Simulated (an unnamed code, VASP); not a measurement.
# Cross-check of MoS2 between VASP and the unnamed code, part 2 of 2

Wanted: the spread between two codes on one cell, functional and k mesh. The cell is taken from a series of runs on this material, whose earlier steps may have relaxed, scaled, displaced or heated it; both programs get it as it stands.

VASP 6.6.1 and the unnamed code.

So far: Starting point; VASP: G0W0 gap, PBE.

## Step 3: unnamed code: G0W0 gap, PBE

Level of this step: the unnamed code beside VASP: G0W0 on Kohn-Sham DFT, plane waves, PBE (unnamed code).

The unnamed code runs on its default PAW (the set named soft_2) files.

The same cell, functional and mesh now go to the unnamed code, which takes its cutoff from its data sets.

Input file input.yaml:

```yaml
crystal:
  lattice:
    - [3.29576, 0.0, 0.0]
    - [-1.64788, 2.7444345046, 0.0]
    - [0.0, 0.0, 12.324]
  atoms:
    - { symbol: Mo, position: [0.3350034018, 0.6700068037, 0.25] }
    - { symbol: Mo, position: [0.6649965982, 0.3299931963, 0.75] }
    - { symbol: S, position: [0.3293680309, 0.6587360618, 0.6249108508] }
    - { symbol: S, position: [0.6706319691, 0.3412639382, 0.1249108508] }
    - { symbol: S, position: [0.3293680309, 0.6587360618, 0.8750891492] }
    - { symbol: S, position: [0.6706319691, 0.3412639382, 0.3750891492] }
kpoints:
  mp_grid: { grid: [6, 6, 2] }
hamiltonian:
  xc: pbe
scf:
  occupations: { method: fixed }
gw:
  n_empty_bands: 403
  ecut_chi: 140
  qp_bands: [v2, c2]
  qp_kpoints: band_edges
  screening: { model: contour_deformation }
```

Launch:

```sh
> dft run input.yaml --threads 3 --pin off --max-ram 92160MiB --backend cuda --events-out ev --progress --plain --runs-dir out --devices 1 --max-vram 13GiB
```

Numbers of over 12 decimals in the logs are rounded to 6 here.

The log of the run:

```text
GPUs: using 1 of 1 available (devices: 1).
Engine: dft, x86_64-unknown-linux-gnu
Pseudopotentials: kind: paw
Pseudopotential: Mo, paw, valence charge 14, recommended cutoff 420 eV (normal), Mo.paw
Pseudopotential: S, paw, valence charge 6, recommended cutoff 420 eV (normal), S.paw
Functional definition: PBE
  parameter kappa = 0.804
  parameter beta = 0.066725
  exchange = pbe_x(kappa = kappa, mu = beta*pi^2/3)
  correlation = pbe_c(beta = beta)
device memory: the entry about to start is reckoned to put 1.4 GiB on a device that reports 31.2 GiB free (of which the cap on the GPU budget leaves the run 13.0 GiB)
GPU FFT provider: cuFFT
GPU libraries: cuBLAS 13.8.2, cuFFT 12.4.0, cuSOLVER 12.3.4
Crystal: 6 atoms, lattice volume = 111.471 Å³
Basis set: ecut = 420 eV, 2213 PW (Γ)
Bands: 32, of which v1, the nominal top of the filled ones, is band 26 counted from 1 (25 counted from 0)
Symmetry: 8 space group operations
Space group: Cmcm (ITA 63), of the structure as read, at distance tolerance 4.8e-5 Å
k-points: 26 of 72
Non-local potential: Mo, projectors of the file, l = 0: 3, l = 1: 2, l = 2: 2, l = 3: 1
Non-local potential: S, projectors of the file, l = 0: 2, l = 1: 2, l = 2: 2
PAW form: soft (Blöchl's): semilocal exchange-correlation on the pseudo side does not see the compensation charge
PAW one-centre angular grid: Mo, 590 points (default); XC on 64 Gauss nodes
PAW one-centre angular grid: S, 110 points (default); XC on 64 Gauss nodes
Initial density: superposition of atomic densities (neutral atoms: chi_scale 0, normalization atom), corrected by the library's trained network
Initial wavefunctions: pseudopotential atomic-orbital guess
GPU buffer pool allocated for 51840 grid points (all kernels)
GPU transforms: local potential and band sums: pruned to the plane-wave sphere, on 24×24×90
Functional: x = pbe(κ = 0.804, μ = 0.219515), c = pbe(β = 0.066725)
SCF iter   1: F=—  HF=-13525.473263 eV  |F-HF|=—  |Δ(HF+E_count)|=         —  Δρ=5.26e-3  dr2=7.69e-3  ethr=1.77e-3  ⟨swp⟩=5.0  Hψ=3084  notcnv=0  defer=81
preconditioner: auto → Resta (q_TF=auto, 2.403 Å⁻¹)  ε∞=8.7  [insulator: Δε(μ)=0.680 eV  Ē_g=7.596 eV  n_scr=26 (ndim 8)  ℏωp=21.1 eV  f_vac=0.022  ε∞_Penn≈8.7]
SCF iter   2: F=—  HF=-13525.482170 eV  |F-HF|=—  |Δ(HF+E_count)|=   8.91e-3  Δρ=3.00e-3  dr2=2.42e-3  ethr=1.48e-5  ⟨swp⟩=2.0  Hψ=1561  notcnv=0  defer=104
SCF iter   3: F=—  HF=-13525.486700 eV  |F-HF|=—  |Δ(HF+E_count)|=   4.53e-3  Δρ=2.72e-4  dr2=2.05e-4  ethr=4.65e-6  ⟨swp⟩=2.0  Hψ=1280  notcnv=0  defer=104
SCF iter   4: F=—  HF=-13525.486692 eV  |F-HF|=—  |Δ(HF+E_count)|=   7.31e-6  Δρ=1.09e-4  dr2=1.07e-5  ethr=3.94e-7  ⟨swp⟩=2.0  Hψ=1044  notcnv=0  defer=65
SCF iter   5: F=—  HF=-13525.486698 eV  |F-HF|=—  |Δ(HF+E_count)|=   6.12e-6  Δρ=4.83e-5  dr2=3.85e-6  ethr=2.05e-8  ⟨swp⟩=2.0  Hψ=1201  notcnv=0  defer=1
SCF iter   6: F=—  HF=-13525.486699 eV  |F-HF|=—  |Δ(HF+E_count)|=   1.09e-6  Δρ=2.17e-5  dr2=7.55e-7  ethr=7.41e-9  ⟨swp⟩=1.9  Hψ=1078  notcnv=0  defer=1
SCF iter   7: F=-13525.486700 eV  HF=-13525.486700 eV  |F-HF|=8.38e-9  |Δ(HF+E_count)|=   3.18e-7  Δρ=4.64e-6  dr2=2.83e-8  ethr=1.92e-10  ⟨swp⟩=4.2  Hψ=2992  notcnv=0
SCF 1 converged in 7 iterations: F = -13525.486700 eV  dr2 = 2.83e-8
  greatest PAW one-centre occupation: 0.998 electrons in one spin orbital (limit 2), on the Mo atom at site 1 (counted from 0), in its partial waves of l = 0
device memory: the entry about to start is reckoned to put 1.4 GiB (of the 1.5 GiB reckoned in all, the device holds 0.2 GiB already) on a device that reports 31.2 GiB free (of which the cap on the GPU budget leaves the run 12.9 GiB)
NSCF: frozen V_eff on 26 k-points, pencils in batches of 32, up to order 128
the band table was solved once the SCF had ended and its energy, with any forces and stress, was formed, with the checks that follow a solve (3284 applications of the Hamiltonian). They found nothing against the state; the energy, forces and stress were not computed again (output.eigenvalues in the input reference)
device memory: the entry about to start is reckoned to put 4.9 GiB on a device that reports 33.5 GiB free (of which the cap on the GPU budget leaves the run 13.0 GiB)
NSCF: frozen V_eff on 26 k-points
G₀W₀ screening: q 1/26
[... further progress lines ...]
device memory: the entry about to start is reckoned to put 0.5 GiB on a device that reports 28.8 GiB free (of which the cap on the GPU budget leaves the run 13.0 GiB)
NSCF: frozen V_eff on 1 k-points
device memory: the entry about to start is reckoned to put 0.5 GiB on a device that reports 28.8 GiB free (of which the cap on the GPU budget leaves the run 13.0 GiB)
NSCF: frozen V_eff on 1 k-points
SCF converged after 7 iterations
Free energy (F): -13525.486700 eV
Harris-Foulkes:  -13525.486700 eV  (|F-HF|=8.38e-9)
Internal energy: -13525.486700 eV  (E = F + TS)
E sigma→0 (E₀):  -13525.486700 eV
Fermi energy:    10.404409 eV
--- Per-component energies (eV) ---
  E_band       = -342.585767
  E_kinetic    = 1308.258709
  E_local      = -3991.396951  (includes V_loc(G=0)·N_el)
  E_nonlocal   = 398.241664
  E_hartree    = 1528.428595
  E_xc         = -755.585974
  E_vxc        = -808.095743  (∫ρ·V_xc dr)
  E_paw        = -8802.875390  (= ΣΔE_a)
  E_vpaw       = -306.458820  (= ΣTr[D̂ρ^β])
  E_aug_tail   = 0.000088  (compensation charges beyond the density's cutoff)
  E_ewald      = -3210.557439
  E_smearing   = -0.000000  (= −TS)
  E_closure    = 0.000000  (closes the sum)
  Σ components = -13525.486700   (vs F -13525.486700, Δ=0.00e0)
--- Band table (eV; the first three rows and the last of 26) ---
  k-point 0: bands = [... 22 lower, 8.1179, 9.2585, 9.4068, 10.4044, 12.1561, 12.1839, 12.3086, 12.3543, ... 2 higher]
  k-point 1: bands = [... 22 lower, 8.1378, 8.1378, 10.1709, 10.1709, 12.1606, 12.1606, 12.3598, 12.3598, ... 2 higher]
  k-point 2: bands = [... 22 lower, 8.3190, 9.2538, 9.3301, 9.6626, 11.9019, 11.9158, 12.0311, 12.1174, ... 2 higher]
  k-point 25: bands = [... 22 lower, 7.9544, 7.9544, 9.1676, 9.1676, 11.5977, 11.5977, 12.1375, 12.1375, ... 2 higher]
--- G₀W₀: contour deformation, 8 samples at zero and on the imaginary axis and 1 off it, 72 q-points, 403 empty bands' worth ---
  eigenvalues of the whole cell's RPA ε∞ on this k-mesh (on a slab, of 1 + 4πα/V) = 5.8463, 15.7332, 16.0182; static W/v taken at q = 0 is 0.065210
  bands read: the sum over 429 bands ends inside a degenerate multiplet in 13 slots, whose members it reads at an even weight; the widest, k=1: bands 429 to 430 (counted from 1) at 1/2 each
  gw.qp_kpoints: band_edges: 17 of 26 stored k-points solved, in 1 pass; an edge of the gap read off the rows below is read off those points alone
    valence top: of the k-points left out ik 9 came nearest to being solved in a further pass, in band 25 (counted from 1, as in the quasiparticle table): it holds the edge there only if its correction is more favourable than any solved in that band by at least 0.810 eV; those differ by 0.387 eV
    conduction bottom: of the k-points left out ik 25 came nearest to being solved in a further pass, in band 28 (counted from 1, as in the quasiparticle table): it holds the edge there only if its correction is more favourable than any solved in that band by at least 0.386 eV; those differ by 0.239 eV
    ik  band        ε_KS         Σx   Σc(E_QP)       V_xc       Z   E_QP_lin       E_QP  E_QP is
     0    25      9.4068   -18.7133     0.8950   -17.7440  0.7228     9.3323     9.3324  root
     0    26     10.4044   -19.6901     0.4298   -19.2142  0.7286    10.3584    10.3584  root
     0    27     12.1561   -13.7148    -4.2975   -18.3802  0.7352    12.5270    12.5240  root
     0    28     12.1839   -13.5725    -4.3199   -18.2508  0.7353    12.5452    12.5423  root
     1    25     10.1709   -19.4095     0.6723   -18.6456  0.7304    10.0793    10.0794  root
     1    26     10.1709   -19.4095     0.6723   -18.6456  0.7304    10.0793    10.0794  root
     1    27     12.1606   -13.6616    -4.2902   -18.3122  0.7349    12.5239    12.5211  root
     1    28     12.1606   -13.6616    -4.2902   -18.3122  0.7349    12.5239    12.5211  root
     2    25      9.3301   -19.2166     0.9650   -18.1966  0.7221     9.2749     9.2750  root
     2    26      9.6626   -19.3731     0.7972   -18.5077  0.7275     9.5943     9.5944  root
     2    27     11.9019   -14.0413    -4.0687   -18.4141  0.7257    12.2081    12.2060  root
     2    28     11.9158   -13.5474    -4.2075   -18.0426  0.7286    12.2054    12.2034  root
     3    25      9.6204   -19.3663     0.9136   -18.3617  0.7279     9.5292     9.5294  root
     3    26      9.6204   -19.3663     0.9136   -18.3617  0.7279     9.5292     9.5294  root
     3    27     11.9996   -14.1181    -4.1420   -18.5687  0.7235    12.3105    12.3082  root
     3    28     11.9996   -14.1181    -4.1420   -18.5687  0.7235    12.3105    12.3082  root
     4    25      8.6825   -18.4333     1.1807   -17.1460  0.7212     8.5755     8.5758  root
     4    26      8.8986   -18.9289     1.1219   -17.7263  0.7223     8.8177     8.8179  root
     4    27     11.5663   -15.2654    -4.3332   -20.0253  0.7232    11.9972    11.9931  root
     4    28     11.7135   -15.3818    -4.3999   -20.2061  0.7203    12.1424    12.1379  root
     6    25      9.0591   -17.4734     1.1521   -16.0804  0.7388     8.8169     8.8181  root
     6    26      9.1969   -18.1301     1.0302   -16.9327  0.7347     9.0292     9.0297  root
     6    27     11.6993   -16.5710    -4.7242   -21.8235  0.7136    12.2351    12.2275  root
     6    28     11.7389   -16.5518    -4.7512   -21.8278  0.7126    12.2712    12.2636  root
[...]
23    25      8.9629   -18.0147     1.2437   -16.5703  0.7327     8.7612     8.7621  root
    23    26      8.9629   -18.0147     1.2437   -16.5703  0.7327     8.7612     8.7621  root
    23    27     11.6406   -16.2203    -4.6460   -21.3691  0.7144    12.1499    12.1433  root
    23    28     11.6406   -16.2203    -4.6460   -21.3691  0.7144    12.1499    12.1433  root
    24    25      9.1012   -19.0627     0.9539   -18.0322  0.7278     9.0245     9.0247  root
    24    26      9.2166   -19.4521     0.8879   -18.5194  0.7272     9.1719     9.1719  root
    24    27     11.5175   -15.8238    -4.2644   -20.5139  0.7177    11.9476    11.9431  root
    24    28     11.6511   -16.2945    -4.5161   -21.2742  0.7111    12.1208    12.1147  root
```

The job ended after 1.9 min (1 × NVIDIA H100 80GB HBM3 (shared by up to 6 runs) with 3 threads of AMD EPYC 7R13 (Zen 3), shared host; peak memory 2.2 GiB).

## Step 4: Comparison

Known differences besides the potentials themselves: fixed occupations in the unnamed code, narrow Gaussian smearing in VASP; the cutoff is 420 eV in the unnamed code and 370 eV in VASP; the unnamed code integrates over frequency by contour deformation, VASP on a grid of NOMEGA points; the unnamed code's G0W0 levels solve the quasiparticle equation, VASP's are linearised. Total energies have different zeros and are not compared.

The two programs side by side:

```csv
quantity,unnamed code,VASP,difference
G0W0 gap on the mesh (eV),1.14,1.22,-0.08
Kohn-Sham gap under it (eV),0.67,0.67,0.00
```

VASP's log warns that its frequency grid doesn't suit quasiparticle energies on this mesh.

## Step 5: Summary of results

* difference in G0W0 gap on the mesh (G0W0 gap, PBE): -0.081 eV

**Reading.** The difference in G0W0 gap on the mesh is -0.081 eV (G0W0 gap, PBE). Such differences can come from data sets, numerical settings and the points named under the comparisons, not from the functional's error against experiment.

## A fault in the set-up: too few frequencies

The run discussed here is from an earlier part, so its input isn't shown above.

The log of VASP's G0W0 run holds a warning that should have been acted on:

```text
 -----------------------------------------------------------------------------
|                                                                             |
|           W    W    AA    RRRRR   N    N  II  N    N   GGGG   !!!           |
|           W    W   A  A   R    R  NN   N  II  NN   N  G    G  !!!           |
|           W    W  A    A  R    R  N N  N  II  N N  N  G       !!!           |
|           W WW W  AAAAAA  RRRRR   N  N N  II  N  N N  G  GGG   !            |
|           WW  WW  A    A  R   R   N   NN  II  N   NN  G    G                |
|           W    W  A    A  R    R  N    N  II  N    N   GGGG   !!!           |
|                                                                             |
|     Automatic setting of frequency mesh for GW failed. Frequency mesh       |
|     properly not suitable for determining QP energies. Consider             |
|     increasing number of kpoints.                                           |
|                                                                             |
 -----------------------------------------------------------------------------
```

The input set NOMEGA = 64 and nothing else about the grid, which reaches 383 eV with a spacing of 0.59 eV near 10 eV. Its first step, 0.69 eV, is too large beside a starting gap of 0.67 eV. The warning suggests more k points, but the grid itself can be refined on the same mesh. Unless CSHIFT is set, fewer frequencies also mean a wider broadening of the response, and a wide broadening shifts the quasiparticle levels.

The rerun takes more frequencies, sets the end of the grid's dense part (OMEGAMAX), and fixes CSHIFT so that grid and broadening can be tested one at a time. After a fresh ground state and empty bands, the GW step runs with these changes:

```diff
-NOMEGA = 64
+NOMEGA = 384
+MAXMEM = 1400
+OMEGAMAX = 30
+CSHIFT = 0.2
```

MAXMEM only caps each rank's memory. One finer run alone wouldn't show convergence, so it is part of a series:

| run | NOMEGA | OMEGAMAX (eV) | CSHIFT (eV) | spacing near 10 eV (eV) | grid warning | gap (eV) |
| --- | --- | --- | --- | --- | --- | --- |
| first run | 64 | default | default | 0.59 | yes | 1.221 |
| the same again | 64 | default | default | 0.59 | yes | 1.221 |
| test | 192 | 30 | 0.4 | 0.25 | no | 1.153 |
| test | 192 | 30 | 0.2 | 0.25 | no | 1.143 |
| rerun | 384 | 30 | 0.2 | 0.15 | no | 1.139 |

Doubling the grid from 192 to 384 points moves the gap by 4 meV, and the warning is gone. Halving the broadening from 0.4 to 0.2 eV moves it by 10 meV. That leaves about 0.02 eV of doubt from the frequency integration. The first run was on 16 MPI ranks of Intel Xeon Platinum 8488C (Sapphire Rapids), shared host. The new runs used another build of VASP 6.6.1, on 27 MPI ranks of AMD EPYC (Zen 4) in a virtual machine, shared host.

The quasiparticle gap on this mesh is 1.14 eV, not 1.22 eV: the first grid put it 0.08 eV (7 %) too high. The GW correction to the starting gap is +0.47 eV in place of +0.55 eV. Any other number that rests on VASP's first quasiparticle levels is still that of the coarse grid. The reruns keep the bands, response cutoff and k mesh of the first, so they say nothing about convergence in those.

Beside the unnamed code, whose run is unchanged:

| quantity (eV) | unnamed code | VASP, first | VASP, rerun | difference, first | difference, rerun |
| --- | --- | --- | --- | --- | --- |
| G0W0 gap | 1.14 | 1.22 | 1.14 | -0.08 | 0.00 |

The two programs' G0W0 gaps were 0.08 eV apart, and now agree to 0.01 eV. Most of the first difference came from VASP's frequency grid.

[Lines on the potential files, build, host, timing and source positions are cut from VASP's logs without a mark.]

[Logs are printed without paths, hosts, clocks, repeated set-up lines and the standing remarks that a program may print on its own settings, such as how far it seeks lower states.]

[Hosts, paths, dates, database ids (printed as entryN), source tags and the programs' standing remarks are cut or masked in the printed files.]

[VASP runs that did not converge can be left out without a line of their own.]
